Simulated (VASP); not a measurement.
## PbI2: G0W0 quasiparticle levels with LDA

The system is PbI2.

```xyz
3
Lattice="4.5550 0.0000 0.0000 -2.2775 3.9447 0.0000 0.0000 0.0000 6.9770" Properties=species:S:1:pos:R:3 pbc="T T T"
Pb    0.0000    0.0000    0.0000
I     2.2775    1.3149    5.1281
I     0.0000    2.6298    1.8489
```

- Program: VASP 6.6.1
- Task: G0W0 quasiparticle levels
- Functional: LDA
- Potentials or basis: VASP PAW LDA potentials, release 64 (Pb_d_GW, I_GW)
- Cutoff: 500 eV
- k mesh: 4 × 4 × 2
- Occupations: gaussian, width 0.01 eV
- Spin: no spin polarisation
- GW scheme: G0W0
- GW iterations: 1
- Cutoff of the response function: 120
- Frequency points: 50
- Empty bands: 374
- Further INCAR settings: ALGO = EVGW0; EDIFF = 1e-08; NBANDS = 389

```
Band gap on the k mesh, mean-field level : 2.02 eV, direct
Quasiparticle gap                        : 3.70 eV
Least direct quasiparticle gap           : 3.70 eV
```

Mean-field levels at points of the mesh, in eV from the valence-band top:
```csv
k point,band 11,band 12,band 13,band 14,band 15,band 16,band 17,band 18,band 19
"(0.00, 0.00, 0.00)",-1.02,-1.02,-0.92,-0.92,-0.70,2.29,3.25,3.25,6.14
"(0.50, 0.00, 0.00)",-2.43,-2.11,-1.60,-0.76,-0.38,2.70,3.60,4.66,4.91
"(0.00, 0.00, 0.50)",-1.15,-1.15,-0.73,-0.73,0.00,2.02,3.06,3.06,6.23
"(0.50, 0.00, 0.50)",-1.90,-1.75,-1.37,-1.14,-0.66,3.09,3.63,4.07,5.68
```

Run time: 7.4 min on 4 MPI ranks on Intel(R) Xeon(R) Platinum 8488C (Sapphire Rapids), on a shared host, peak memory 2.2 GiB a rank.

Caveat: the k mesh is coarse (spacing up to 0.45 Å⁻¹), so the values aren't converged; screening cutoff and mesh are small and nothing is extrapolated, so the quasiparticle values aren't converged; spin-orbit coupling is left out, which as a rule narrows the gap of such compounds by several tenths of an eV. A k mesh can miss the band edges.

Refining the calculation:

The output of the VASP run above holds a warning:

```
Automatic setting of frequency mesh for GW failed. Frequency mesh
properly not suitable for determining QP energies. Consider
increasing number of kpoints.
```

The frequency grid, with NOMEGA = 50 and OMEGAMAX left to VASP, is too coarse for a Kohn–Sham gap of 2.02 eV. The warning speaks of k-points, but it appears when OMEGAMAX/NOMEGA is more than about half the Kohn–Sham gap, and a denser frequency grid ends it on the same k mesh.

The run was repeated with these lines in the INCAR, all else as before:

```
NOMEGA = 96
OMEGAMAX = 30
```

The warning no longer appears. A third run, with NOMEGA = 192, tests whether that is enough.

|  | first run | second run | third run |
| --- | --- | --- | --- |
| quasiparticle gap (eV) | 3.70 | 3.00 | 2.98 |

The coarse grid made the gap 0.70 eV wider than the second run's. Refining further moves it by only 0.02 eV, so about 2.98 eV is the value to keep from these settings. The k mesh, the bands and the response cutoff are unchanged, so this says nothing about their convergence.

All runs used VASP 6.6.1, the later ones in a build with local bug fixes that don't change this comparison. The second took 29 min on one core of an Intel Xeon Platinum 8375C, on a shared host.

The run was launched with:

```sh
cat potpaw_LDA.64/Pb_d_GW/POTCAR potpaw_LDA.64/I_GW/POTCAR > POTCAR
cp INCAR.step1 INCAR
mpirun -np 4 vasp_std > vasp.out
cp INCAR.step2 INCAR
mpirun -np 4 vasp_std > vasp.out
cp INCAR.step3 INCAR
mpirun -np 4 vasp_std > vasp.out
```
